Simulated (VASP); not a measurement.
The system is SiGe3.

```
CELL_PARAMETERS angstrom
2.95590 0.00000 0.00000
0.00000 2.95590 0.00000
0.00000 0.00000 8.36055
ATOMIC_POSITIONS crystal
Si 0.00000 0.00000 0.50000
Ge 0.00000 0.00000 0.00000
Ge 0.50000 0.50000 0.25000
Ge 0.50000 0.50000 0.75000
```

* Program: VASP 6.6.1
* Task: relaxation of cell and atoms
* Functional: PBE
* Potentials or basis: VASP PAW PBE potentials, release 64 (Si, Ge_d)
* Cutoff: 600 eV
* k mesh: 6 × 6 × 2
* Occupations: gaussian, width 0.1 eV
* Spin: no spin polarisation

At the start: pressure 1.3 GPa; volume 18.26 Å³/atom.

**Question.** Where does the relaxation end?

**Answer.** Over 13 steps the energy falls by 39.4 meV/atom and the volume is 18.62 Å³/atom (+2.0 %); space group P4/mmm (No. 123, to 0.05 Å).

The path:
| step | energy change (eV) | largest force (eV/Å) | pressure (GPa) | volume (Å³) |
| --- | --- | --- | --- | --- |
| 1 | 0.0000 | 0.5278 | 1.28 | 73.05 |
| 2 | -0.0341 | 0.4617 | -0.17 | 74.61 |
| 3 | -0.0478 | 0.3159 | -2.51 | 77.17 |
| 4 | -0.0493 | 0.3455 | -2.03 | 76.56 |
| 5 | -0.0727 | 0.2971 | -1.87 | 76.08 |
| 6 | -0.1302 | 0.1569 | -0.82 | 74.64 |
| 7 | -0.1054 | 0.2667 | 2.72 | 71.74 |
| 8 | -0.1468 | 0.0940 | 0.26 | 73.61 |
| 9 | -0.1470 | 0.0763 | 0.33 | 73.47 |
| 10 | -0.1516 | 0.0641 | 0.22 | 73.75 |
| 11 | -0.1560 | 0.0768 | 0.09 | 74.60 |
| 12 | -0.1564 | 0.0402 | 0.06 | 74.41 |
| 13 | -0.1577 | 0.0172 | 0.11 | 74.50 |

Final structure:
```xyz
4
Lattice="2.9322 0.0000 0.0000 0.0000 2.9322 0.0000 0.0000 0.0000 8.6644" Properties=species:S:1:pos:R:3 pbc="T T T"
Si    0.0000    0.0000    4.3322
Ge    0.0000    0.0000    0.0000
Ge    1.4661    1.4661    2.4243
Ge    1.4661    1.4661    6.2401
```

Caveat: the k points lie up to 0.36 Å⁻¹ apart in the final cell.

Cost: the PBE cell relaxation behind this (4 atoms in its input) needed 2.5 min of wall time on one MPI rank of Intel Xeon 6975P-C (Granite Rapids). Launch command: `mpirun -np 1 vasp_std > vasp.out`. The host was shared, so the time is rough.

Refining the calculation:

There is a warning in the output of the VASP run above:

```
Your highest band is occupied at some k-points! Unless you are
performing a calculation for an insulator or semiconductor, without
unoccupied bands, you have included TOO FEW BANDS!! Please increase
the parameter NBANDS in file INCAR to ensure that the highest band
is unoccupied at all k-points. It is always recommended to include
a few unoccupied bands to accelerate the convergence of
molecular-dynamics runs (even for insulators or semiconductors),
since the presence of unoccupied bands improves wavefunction
prediction and helps to suppress 'band-crossings'.
```

With 27 bands the highest one wasn't always empty. A run without an empty band can't tell whether further states should be occupied, and if they should, its results are off.

The run was repeated with this line in the INCAR, and nothing else changed:

```
NBANDS = 38
```

The warning no longer appears.

|  | first run | second run |
| --- | --- | --- |
| relaxed volume per atom (Å³) | 18.62 | 18.74 |
| relaxed length of the first cell vector (Å) | 2.932 | 2.948 |
| relaxed length of the third cell vector (Å) | 8.664 | 8.622 |

The relaxed cell differs a little between the runs, which may also reflect where each relaxation stopped.

Both runs used VASP 6.6.1, the later one in a build with local bug fixes that don't change this comparison. The second took 206 s on one core of an Intel Xeon 6975P-C, on a shared host.
